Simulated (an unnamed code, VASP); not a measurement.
# Cross-check of GaN between VASP and the unnamed code, part 2 of 2

Wanted: the spread between two codes on one cell, functional and k mesh.

VASP 6.6.1 and the unnamed code.

So far: The structure; VASP: G0W0 gap, PBE.

### 3. The unnamed code: G0W0 gap, PBE

Level of this step: the unnamed code beside VASP: G0W0 on Kohn-Sham DFT, plane waves, PBE, G0W0 (unnamed code).

The unnamed code runs on its default PAW (the set named soft_2) files.

The same cell, functional and mesh now go to the unnamed code, which takes its cutoff from its data sets.

File input.yaml:

```yaml
crystal:
  lattice:
    - [0.0, 2.2535006075, 2.2535006075]
    - [2.2535006075, 0.0, 2.2535006075]
    - [2.2535006075, 2.2535006075, 0.0]
  atoms:
    - { symbol: Ga, position: [0.0, 0.0, 0.0] }
    - { symbol: "N", position: [0.75, 0.75, 0.75] }
hamiltonian:
  xc: pbe
  pseudopotentials: { kind: paw }
kpoints:
  mp_grid: { grid: [6, 6, 6] }
scf:
  occupations: { method: fixed }
gw:
  n_empty_bands: 79
  ecut_chi: 140.0
  qp_bands: [v2, c2]
  qp_kpoints: band_edges
  screening: { model: contour_deformation }
```

Run with:

```
> dft run input.yaml --threads 4 --pin off --max-ram 9216MiB --backend cpu --events-out ev --progress --plain --runs-dir out
```

Numbers of over 12 decimals in the logs are rounded to 6 here.

Log:

```text
Engine: dft, aarch64-unknown-linux-gnu
Pseudopotentials: kind: paw
Pseudopotential: Ga, paw, valence charge 13, recommended cutoff 420 eV (normal), Ga.paw
Pseudopotential: N, paw, valence charge 5, recommended cutoff 420 eV (normal), N.paw
Functional definition: PBE
  parameter kappa = 0.804
  parameter beta = 0.066725
  exchange = pbe_x(kappa = kappa, mu = beta*pi^2/3)
  correlation = pbe_c(beta = beta)
Crystal: 2 atoms, lattice volume = 22.888 Å³
Basis set: ecut = 420 eV, 459 PW (Γ)
Bands: 13, of which v1, the nominal top of the filled ones, is band 9 counted from 1 (8 counted from 0)
Symmetry: 24 space group operations
Space group: F-43m (ITA 216), of the structure as read, at distance tolerance 2.8e-5 Å
k-points: 16 of 216 (time reversal used)
Non-local potential: Ga, projectors of the file, l = 0: 2, l = 1: 2, l = 2: 3, l = 3: 1
Non-local potential: N, projectors of the file, l = 0: 2, l = 1: 2, l = 2: 1
PAW form: soft (Blöchl's): semilocal exchange-correlation on the pseudo side does not see the compensation charge
PAW one-centre angular grid: Ga, 590 points (default); XC on 64 Gauss nodes
PAW one-centre angular grid: N, 110 points (default); XC on 64 Gauss nodes
Initial density: superposition of atomic densities (neutral atoms: chi_scale 0, normalization atom), corrected by the library's trained network
Initial wavefunctions: pseudopotential atomic-orbital guess
Functional: x = pbe(κ = 0.804, μ = 0.219515), c = pbe(β = 0.066725)
SCF iter   1: F=—  HF=-4167.893289 eV  |F-HF|=—  |Δ(HF+E_count)|=         —  Δρ=6.43e-4  dr2=3.03e-5  ethr=1.77e-3  ⟨swp⟩=4.2  Hψ=953  notcnv=0  defer=23
preconditioner: auto → none  [insulator: Δε(μ)=1.714 eV  Ē_g=18.754 eV  n_scr=8 (ndim 8)  ℏωp=32.9 eV  f_vac=0.001  ε∞_Penn≈4.1]
SCF iter   2: F=—  HF=-4167.893561 eV  |F-HF|=—  |Δ(HF+E_count)|=   2.72e-4  Δρ=3.51e-4  dr2=1.06e-5  ethr=1.68e-7  ⟨swp⟩=2.9  Hψ=530  notcnv=0  defer=32
SCF iter   3: F=—  HF=-4167.893599 eV  |F-HF|=—  |Δ(HF+E_count)|=   3.74e-5  Δρ=1.72e-4  dr2=2.64e-6  ethr=5.87e-8  ⟨swp⟩=2.6  Hψ=352  notcnv=0  defer=32
SCF iter   4: F=—  HF=-4167.893612 eV  |F-HF|=—  |Δ(HF+E_count)|=   1.30e-5  Δρ=5.86e-5  dr2=4.96e-7  ethr=1.47e-8  ⟨swp⟩=2.0  Hψ=350  notcnv=0  defer=32
iter 5 did not close the SCF: its close was put off for the readings that it lacked (scf_convergence_deferred on its scf_iter line)
SCF iter   5: F=-4167.893612 eV  HF=-4167.893612 eV  |F-HF|=6.90e-8  |Δ(HF+E_count)|=   1.31e-7  Δρ=1.46e-5  dr2=3.93e-8  ethr=2.75e-9  ⟨swp⟩=2.0  Hψ=351  notcnv=0  defer=32
SCF iter   6: F=-4167.893612 eV  HF=-4167.893612 eV  |F-HF|=6.08e-10  |Δ(HF+E_count)|=   2.28e-8  Δρ=5.15e-6  dr2=2.21e-9  ethr=2.18e-10  ⟨swp⟩=3.8  Hψ=911  notcnv=0
SCF 1 converged in 6 iterations: F = -4167.893612 eV  dr2 = 2.21e-9
  greatest PAW one-centre occupation: 0.995 electrons in one spin orbital (limit 2), on the Ga atom at site 0 (counted from 0), in its partial waves of l = 2
NSCF: frozen V_eff on 16 k-points
G₀W₀ screening: q 1/16
G₀W₀ screening: q 2/16 (q-point 6)
G₀W₀ screening: q 3/16 (q-point 7)
G₀W₀ screening: q 4/16 (q-point 8)
G₀W₀ screening: q 5/16 (q-point 11)
G₀W₀ screening: q 6/16 (q-point 14)
G₀W₀ screening: q 7/16 (q-point 15)
G₀W₀ screening: q 8/16 (q-point 9)
G₀W₀ screening: q 9/16 (q-point 12)
G₀W₀ screening: q 10/16 (q-point 16)
G₀W₀ screening: q 11/16 (q-point 2)
G₀W₀ screening: q 12/16 (q-point 3)
G₀W₀ screening: q 13/16 (q-point 5)
G₀W₀ screening: q 14/16 (q-point 10)
G₀W₀ screening: q 15/16 (q-point 4)
G₀W₀ screening: q 16/16 (q-point 13)
G₀W₀ self-energy: k 1/8
G₀W₀ self-energy: k 2/8
G₀W₀ self-energy: k 3/8
G₀W₀ self-energy: k 4/8
G₀W₀ self-energy: k 5/8
G₀W₀ self-energy: k 6/8
G₀W₀ self-energy: k 7/8
G₀W₀ self-energy: k 8/8
NSCF: frozen V_eff on 1 k-points
NSCF: frozen V_eff on 1 k-points
SCF converged after 6 iterations
Free energy (F): -4167.893612 eV
Harris-Foulkes:  -4167.893612 eV  (|F-HF|=6.08e-10)
Internal energy: -4167.893612 eV  (E = F + TS)
E sigma→0 (E₀):  -4167.893612 eV
Fermi energy:    9.654814 eV
--- Per-component energies (eV) ---
  E_band       = -5.612742
  E_kinetic    = 247.156418
  E_local      = -1949.992026  (includes V_loc(G=0)·N_el)
  E_nonlocal   = 474.313501
  E_hartree    = 897.152484
  E_xc         = -128.812919
  E_vxc        = -134.155524  (∫ρ·V_xc dr)
  E_paw        = -2120.276254  (= ΣΔE_a)
  E_vpaw       = -437.238303  (= ΣTr[D̂ρ^β])
  E_aug_tail   = 0.000139  (compensation charges beyond the density's cutoff)
  E_ewald      = -1587.434954
  E_smearing   = -0.000000  (= −TS)
  E_closure    = 0.000000  (closes the sum)
  Σ components = -4167.893612   (vs F -4167.893612, Δ=0.00e0)
--- Band table (eV; the first three rows and the last of 16) ---
  k-point 0: bands = [... 5 lower, -3.5204, 9.6548, 9.6548, 9.6548, 11.3697, 19.9619, 19.9619, 19.9619]
  k-point 1: bands = [... 5 lower, -3.5218, 7.3698, 9.3839, 9.3839, 12.9815, 18.9169, 20.3164, 20.3164]
  k-point 2: bands = [... 5 lower, -3.0357, 4.2958, 8.9033, 8.9033, 14.1149, 18.2920, 20.2850, 20.2850]
  k-point 15: bands = [... 5 lower, -1.6127, 3.8235, 6.2244, 6.2263, 14.9505, 17.5611, 20.9577, 21.0055]
--- G₀W₀: contour deformation, 7 samples at zero and on the imaginary axis and 3 off it, 216 q-points, 79 empty bands' worth ---
  eigenvalues of the whole cell's RPA ε∞ on this k-mesh (on a slab, of 1 + 4πα/V) = 6.6522, 6.6522, 6.6522; static W/v taken at q = 0 is 0.150327
  bands read: the sum over 88 bands ends inside a degenerate multiplet in 1 slot, whose members it reads at an even weight; the widest, k=12: bands 88 to 89 (counted from 1) at 1/2 each
  gw.qp_kpoints: band_edges: 8 of 16 stored k-points solved, in 1 pass; an edge of the gap read off the rows below is read off those points alone
    valence top: of the k-points left out ik 4 came nearest to being solved in a further pass, in band 8 (counted from 1, as in the quasiparticle table): it holds the edge there only if its correction is more favourable than any solved in that band by at least 0.790 eV; those differ by 0.301 eV
    conduction bottom: of the k-points left out ik 4 came nearest to being solved in a further pass, in band 10 (counted from 1, as in the quasiparticle table): it holds the edge there only if its correction is more favourable than any solved in that band by at least 1.798 eV; those differ by 0.543 eV
    ik  band        ε_KS         Σx   Σc(E_QP)       V_xc       Z   E_QP_lin       E_QP  E_QP is
     0     8      9.6548   -23.8931     3.0756   -20.2591  0.7638     9.0904     9.0964  root
     0     9      9.6548   -23.8931     3.0756   -20.2591  0.7638     9.0904     9.0964  root
     0    10     11.3697   -11.4697    -3.7032   -15.7048  0.7976    11.9061    11.9016  root
     0    11     19.9619    -7.8557    -5.3615   -13.8885  0.7908    20.6431    20.6331  root
     1     8      9.3839   -23.5945     3.1352   -19.8706  0.7631     8.7884     8.7952  root
     1     9      9.3839   -23.5945     3.1352   -19.8706  0.7631     8.7884     8.7952  root
     1    10     12.9815   -11.7672    -3.8874   -16.2733  0.7885    13.6071    13.6001  root
     1    11     18.9169    -8.2589    -5.3266   -14.2829  0.7860    19.6258    19.6142  root
     2     8      8.9033   -23.0977     3.2463   -19.2180  0.7613     8.2615     8.2700  root
     2     9      8.9033   -23.0977     3.2463   -19.2180  0.7613     8.2615     8.2700  root
     2    10     14.1149   -10.3403    -4.4902   -15.4981  0.7959    14.7913    14.7824  root
     2    11     18.2920    -8.9622    -5.5610   -15.2796  0.7610    19.0609    19.0485  root
     3     8      8.6876   -22.8665     3.2928   -18.9230  0.7604     8.0279     8.0370  root
     3     9      8.6876   -22.8665     3.2928   -18.9230  0.7604     8.0279     8.0370  root
     3    10     14.2903   -10.0933    -4.5237   -15.2649  0.8029    14.9464    14.9382  root
     3    11     18.3749    -8.9734    -5.8000   -15.5179  0.7415    19.1344    19.1194  root
     8     8      7.9208   -22.1459     3.3685   -18.0407  0.7583     7.1708     7.1841  root
     8     9      9.2504   -23.4287     3.1677   -19.6650  0.7625     8.6472     8.6543  root
     8    10     14.4303   -11.2465    -4.4675   -16.4586  0.7804    15.1868    15.1747  root
     8    11     18.3194    -9.1928    -5.2462   -15.1746  0.7826    19.0675    19.0549  root
     9     8      7.5367   -21.8224     3.5160   -17.5499  0.7544     6.7659     6.7802  root
     9     9      7.5367   -21.8224     3.5160   -17.5499  0.7544     6.7659     6.7802  root
     9    10     13.8948    -8.6602    -4.2126   -13.2280  0.8040    14.2523    14.2501  root
     9    11     16.6269   -10.1539    -4.9733   -15.9421  0.7945    17.4570    17.4418  root
    12     8      6.9526   -21.2100     3.6264   -16.7986  0.7504     6.1512     6.1676  root
    12     9      6.9526   -21.2100     3.6264   -16.7986  0.7504     6.1512     6.1676  root
    12    10     13.0057    -8.6604    -3.9442   -12.8063  0.8144    13.2080    13.2074  root
    12    11     16.3189    -9.8694    -4.7738   -15.3535  0.8029    17.0402    17.0292  root
    14     8      5.9406   -21.2101     3.8642   -16.4864  0.7402     5.0559     5.0811  root
    14     9      7.2843   -21.4456     3.5000   -17.1618  0.7543     6.4846     6.5005  root
    14    10     16.1766    -9.3343    -4.5834   -14.4081  0.7864    16.6721    16.6670  root
    14    11     17.1677   -10.6443    -5.3656   -16.9423  0.7701    18.1251    18.1001  root
```

Elapsed: 13 s, on 4 threads of Arm Neoverse V1, shared host; peak memory 0.27 GiB.

The column dr2 measures how far the density is from self-consistency, as an energy; F and HF (Harris–Foulkes) agree once it is small.

### 4. Differences

Known differences besides the potentials themselves: the two programs' PAW sets differ in cores and partial waves; the cutoff is 420 eV in the unnamed code and 450 eV in VASP; VASP leaves aspherical gradient terms in its spheres out (LASPH is not set), the unnamed code keeps them; the unnamed code integrates over frequency by contour deformation, VASP on a grid of NOMEGA points. Total energies have different zeros and are not compared.

The two programs side by side:

| quantity | unnamed code | VASP | difference |
| --- | --- | --- | --- |
| G0W0 gap on the mesh (eV) | 2.82 | 2.86 | -0.04 |
| PBE gap under it (eV) | 1.71 | 1.72 | -0.01 |

### 5. Summary of results

```yaml
difference_in_g0w0_gap_on_the_mesh_g0w0_gap_pbe: -0.044 eV
```

**Reading.** The difference in G0W0 gap on the mesh is -0.044 eV (G0W0 gap, PBE), within the 0.15 eV picked in this series as the mark of a large difference. Such differences can come from data sets, numerical settings and the points named under the comparisons, not from the functional's error against experiment.

[Lines on the potential files, build, host, timing and source positions are cut from VASP's logs without a mark.]

[Logs are printed without paths, hosts, clocks, repeated set-up lines and the standing remarks that a program may print on its own settings, such as how far it seeks lower states.]

[Hosts, paths, dates, database ids (printed as entryN), source tags and the programs' standing remarks are cut or masked in the printed files.]
